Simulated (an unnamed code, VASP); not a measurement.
# Mo2N: VASP beside the unnamed code

Aim: how closely do two programs agree when they are given the same cell, functional and k mesh? The cell is taken from a series of runs on this material, whose earlier steps may have relaxed, scaled, displaced or heated it; both programs get it as it stands.

Calculated with the unnamed code; plane waves, with VASP 6.6.1 beside it; PBE.

## (1) Set-up

The cell holds 3 atoms: 1 N and 2 Mo. Its edges and angles: a = 2.913 Å, b = 2.830 Å, c = 28.600 Å, α = 90.0°, β = 90.0°, γ = 121.0°. Vacuum lies along c.

Coordinates:

```
N Mo
1.0
     2.91319    0.00000    0.00000
    -1.45660    2.42586    0.00000
     0.00000    0.00000   28.60000
N Mo
1 2
Direct
  0.00000 0.00000 0.34965
  0.33933 0.67866 0.39621
  0.66067 0.32134 0.30309
```

## (2) the unnamed code: zone-centre phonons, PBE

The unnamed code runs on its PAW soft_1 files.

Second derivatives magnify differences that forces hide, and they need a tight electronic threshold.

The input, input.yaml:

```yaml
crystal:
  lattice:
    - [2.9131912598, 0.0, 0.0]
    - [-1.4565956299, 2.4258631126, 0.0]
    - [0.0, 0.0, 28.6]
  atoms:
    - { symbol: "N", position: [0.0, 0.0, 0.3496503497] }
    - { symbol: Mo, position: [0.3393308761, 0.6786617522, 0.3962103] }
    - { symbol: Mo, position: [0.6606691239, 0.3213382478, 0.3030903994] }
  periodic: [true, true, false]
kpoints:
  mp_grid: { grid: [18, 18, 1] }
hamiltonian:
  xc: pbe
  pseudopotentials: { kind: paw, paw: { folder: soft_1 } }
scf:
  occupations: { method: methfessel_paxton, width: 0.2 }
output:
  eigenvalues: true
phonons:
  method: dfpt
```

Launch:

```console
$ dft run input.yaml --threads 4 --pin off --max-ram 16384MiB --backend cpu --events-out ev --progress --plain --runs-dir out
```

Numbers of over 12 decimals in the logs are rounded to 6 here.

The log of the run:

```text
Warning: crystal.symmetry: narrowed to the stabiliser of the run's FFT grids — unitary ops 4 → 2. A phonons.method: dfpt run fills in the rows of the dynamical matrix that it does not solve by its symmetry operations, which is exact only for operations that map its FFT grids onto themselves: filled in by any other, the frequencies could depend on the order in which like atoms are typed, or, by more than the grids' own error, on where the crystal sits among the grids' points. Excluded: 2 operations. The run can therefore solve more perturbations, solve them on more k-points, or both, and cost more. [rest of the remark cut]
Engine: dft, aarch64-unknown-linux-gnu
Pseudopotentials: kind: paw
Pseudopotential: N, paw, valence charge 5, recommended cutoff 420 eV (normal), soft_1/N.paw
Pseudopotential: Mo, paw, valence charge 14, recommended cutoff 420 eV (normal), soft_1/Mo.paw
Functional definition: PBE
  parameter kappa = 0.804
  parameter beta = 0.066725
  exchange = pbe_x(kappa = kappa, mu = beta*pi^2/3)
  correlation = pbe_c(beta = beta)
Crystal: 3 atoms, lattice volume = 202.116 Å³
Basis set: ecut = 420 eV, 3971 PW (Γ), exchange–correlation on 40×40×384 points (8 copies of the dense FFT grid, shifted against one another)
Bands: 21, of which v1, the nominal top of the filled ones, is band 17 counted from 1 (16 counted from 0)
Symmetry: 4 space group operations
k-points: 91 of 324 (irreducible under 2 space group operations, time reversal used)
Non-local potential: N, projectors of the file, l = 0: 2, l = 1: 2, l = 2: 1
Non-local potential: Mo, projectors of the file, l = 0: 3, l = 1: 2, l = 2: 2, l = 3: 1
PAW form: soft (Blöchl's): semilocal exchange-correlation on the pseudo side does not see the compensation charge
PAW one-centre angular grid: N, 110 points (default); XC on 64 Gauss nodes
PAW one-centre angular grid: Mo, 590 points (default); XC on 64 Gauss nodes
Initial density: superposition of atomic densities (neutral atoms: chi_scale 0, normalization atom)
Initial wavefunctions: pseudopotential atomic-orbital guess
Functional: x = pbe(κ = 0.804, μ = 0.219515), c = pbe(β = 0.066725)
SCF iter   1: F=—  HF=-10297.635784 eV  |F-HF|=—  |Δ(HF+E_count)|=         —  Δρ=7.57e-2  dr2=1.61e1  ethr=3.10e-3  ⟨swp⟩=12.3  Hψ=33998  notcnv=0
automatic band count: the SCF goes on with 25 bands, as 21 were too few: they end inside the smearing window of the response
preconditioner: auto → LDOS  [metal: Δε(μ)=0.033 eV  Ē_g=9.787 eV  σ=0.200 eV  W_gap=0.14  n_scr=18 (ndim 8)  ℏωp=10.8 eV  f_vac=0.737  D(μ)=1.78/eV (n_scr^D=10)  β→1.0]
SCF iter   2: F=—  HF=-10295.825573 eV  |F-HF|=—  |Δ(HF+E_count)|=    1.81e0  S|Δr|=    0.00e0  Δρ=6.63e-2  dr2=1.05e1  ethr=3.10e-3  ⟨swp⟩=5.4  Hψ=8063  notcnv=0  defer=189
SCF iter   3: F=—  HF=-10293.903358 eV  |F-HF|=—  |Δ(HF+E_count)|=    1.92e0  S|Δr|=    0.00e0  Δρ=8.20e-3  dr2=2.07e-1  ethr=3.10e-3  ⟨swp⟩=4.2  Hψ=6497  notcnv=0  defer=156
SCF iter   4: F=—  HF=-10293.872560 eV  |F-HF|=—  |Δ(HF+E_count)|=   3.08e-2  S|Δr|=    0.00e0  Δρ=2.19e-3  dr2=1.63e-2  ethr=6.26e-4  ⟨swp⟩=3.7  Hψ=5691  notcnv=0  defer=153
SCF iter   5: F=—  HF=-10293.868596 eV  |F-HF|=—  |Δ(HF+E_count)|=   3.96e-3  S|Δr|=    0.00e0  Δρ=8.73e-4  dr2=1.72e-3  ethr=4.95e-5  ⟨swp⟩=3.8  Hψ=4608  notcnv=0  defer=153
SCF iter   6: F=—  HF=-10293.868511 eV  |F-HF|=—  |Δ(HF+E_count)|=   8.50e-5  S|Δr|=    0.00e0  Δρ=1.90e-4  dr2=9.02e-5  ethr=5.22e-6  ⟨swp⟩=3.6  Hψ=4499  notcnv=0  defer=153
SCF iter   7: F=—  HF=-10293.868563 eV  |F-HF|=—  |Δ(HF+E_count)|=   5.21e-5  S|Δr|=    0.00e0  Δρ=5.44e-5  dr2=1.03e-5  ethr=2.73e-7  ⟨swp⟩=3.8  Hψ=4785  notcnv=0  defer=153
SCF iter   8: F=—  HF=-10293.868568 eV  |F-HF|=—  |Δ(HF+E_count)|=   4.93e-6  S|Δr|=    0.00e0  Δρ=1.37e-5  dr2=4.99e-7  ethr=3.11e-8  ⟨swp⟩=3.7  Hψ=4376  notcnv=0  defer=153
SCF iter   9: F=—  HF=-10293.868718 eV  |F-HF|=—  |Δ(HF+E_count)|=   1.50e-4  S|Δr|=    0.00e0  Δρ=3.66e-6  dr2=7.72e-8  ethr=1.51e-9  ⟨swp⟩=3.8  Hψ=4938  notcnv=0  defer=152
SCF iter  10: F=—  HF=-10293.868718 eV  |F-HF|=—  |Δ(HF+E_count)|=   6.05e-8  S|Δr|=    0.00e0  Δρ=6.61e-7  dr2=2.97e-9  ethr=2.34e-10  ⟨swp⟩=3.6  Hψ=3946  notcnv=0  defer=152
SCF iter  11: F=—  HF=-10293.868718 eV  |F-HF|=—  |Δ(HF+E_count)|=   1.45e-8  S|Δr|=    0.00e0  Δρ=1.98e-7  dr2=5.58e-11  ethr=9.01e-12  ⟨swp⟩=4.0  Hψ=4555  notcnv=0  defer=152
SCF iter  12: F=-10293.868718 eV  HF=-10293.868718 eV  |F-HF|=9.09e-12  |Δ(HF+E_count)|=  6.24e-10  S|Δr|=    0.00e0  Δρ=4.72e-8  dr2=4.44e-12  ethr=1.00e-12  ⟨swp⟩=25.8  Hψ=22594  notcnv=0
SCF 1 converged in 12 iterations: F = -10293.868718 eV  dr2 = 4.44e-12
  greatest PAW one-centre occupation: 0.999 electrons in one spin orbital (limit 2), on the Mo atom at site 2 (counted from 0), in its partial waves of l = 0
DFPT response loops at Γ: preconditioner auto → none (partly filled bands, converged f_vac=0.745); β = 0.50; Broyden in place of MSR1
SCF converged after 12 iterations
Stability not checked: this state was not tested for a lower state beside it, because cold or Methfessel-Paxton smearing, or corrected tetrahedra, fill the levels in a way that the test cannot read (fill_not_monotonic; see scf.lower_state_search)
Free energy (F): -10293.868718 eV
Harris-Foulkes:  -10293.868718 eV  (|F-HF|=9.09e-12)
Internal energy: -10293.869149 eV  (E = F + TS)
E sigma→0 (E₀):  -10293.868826 eV
Entropy (-TS):   0.000431 eV (0.144 meV/atom)
Fermi energy:    -4.971555 eV
--- Per-component energies (eV) ---
  E_band       = -926.856651
  E_kinetic    = 969.637682
  E_local      = -80442.951036  (includes V_loc(G=0)·N_el)
  E_nonlocal   = 333.109808
  E_hartree    = 39531.546729
  E_xc         = -408.743443
  E_vxc        = -510.591573  (∫ρ·V_xc dr)
  E_paw        = -6551.549531  (= ΣΔE_a)
  E_vpaw       = -339.156065  (= ΣTr[D̂ρ^β])
  E_aug_tail   = 0.000987  (compensation charges beyond the density's cutoff)
  E_ewald      = 36275.079656
  E_smearing   = 0.000431  (= −TS)
  E_closure    = 0.000000  (closes the sum)
  Σ components = -10293.868718   (vs F -10293.868718, Δ=0.00e0)
--- Band table (eV; the first three rows and the last of 91) ---
  k-point 0: bands = [... 13 lower, -6.6001, -6.0988, -5.8570, -5.8284, -5.0365, -4.8230, -4.4892, -4.3704, ... 4 higher]
  k-point 1: bands = [... 13 lower, -6.4996, -6.1945, -6.0063, -5.8977, -5.1461, -4.9470, -4.3291, -4.2369, ... 4 higher]
  k-point 2: bands = [... 13 lower, -6.7096, -6.2573, -6.2032, -5.8036, -5.0867, -5.0572, -4.3207, -4.1061, ... 4 higher]
  k-point 90: bands = [... 13 lower, -6.7752, -6.5446, -6.0866, -4.7834, -3.8538, -3.2937, -2.8689, -2.0236, ... 4 higher]
  ° read free of the cell's end (the report's vacuum.weakly_bound_levels)
--- Phonons (Γ-DFPT): 9 representative perturbations + reference, on 91 of 324 k-points (Σ response iterations 46) ---
  ASR residual: 1.874e-5 → 0.000e0 eV/Å²; symmetrization residual: 1.113e-5 eV/Å²
  The last average, over the group as it would stand without the narrowing to the FFT grids, took up to 1.083e-6 eV/Å² of the zone centre's force constants
  ASR residual per site (eV/Å²): 1.87e-5 1.54e-5 1.47e-5
  Γ frequencies (cm⁻¹): 0.00 0.00 0.00 108.51 121.71 165.94 195.24 214.54 611.13
  non-analytic LO–TO correction: not included (Born effective charges unavailable; polar crystals: no LO–TO splitting at Γ)
```

Elapsed: 2.2 min, on 4 threads of Arm Neoverse V1, shared host; peak memory 1.4 GiB.

In the SCF lines HF is the Harris–Foulkes energy and dr2 the Hartree energy of the density residual, in eV; the loop may stop once dr2 is under the threshold and the program's other checks hold. Hψ counts applications of the Hamiltonian.

(Part 1 of 2 ends here.)

[Lines on the potential files, build, host, timing and source positions are cut from VASP's logs without a mark.]

[Logs are printed without paths, hosts, clocks, repeated set-up lines and the standing remarks that a program may print on its own settings, such as how far it seeks lower states.]

[Hosts, paths, dates, database ids (printed as entryN), source tags and the programs' standing remarks are cut or masked in the printed files.]

[VASP runs that did not converge can be left out without a line of their own.]
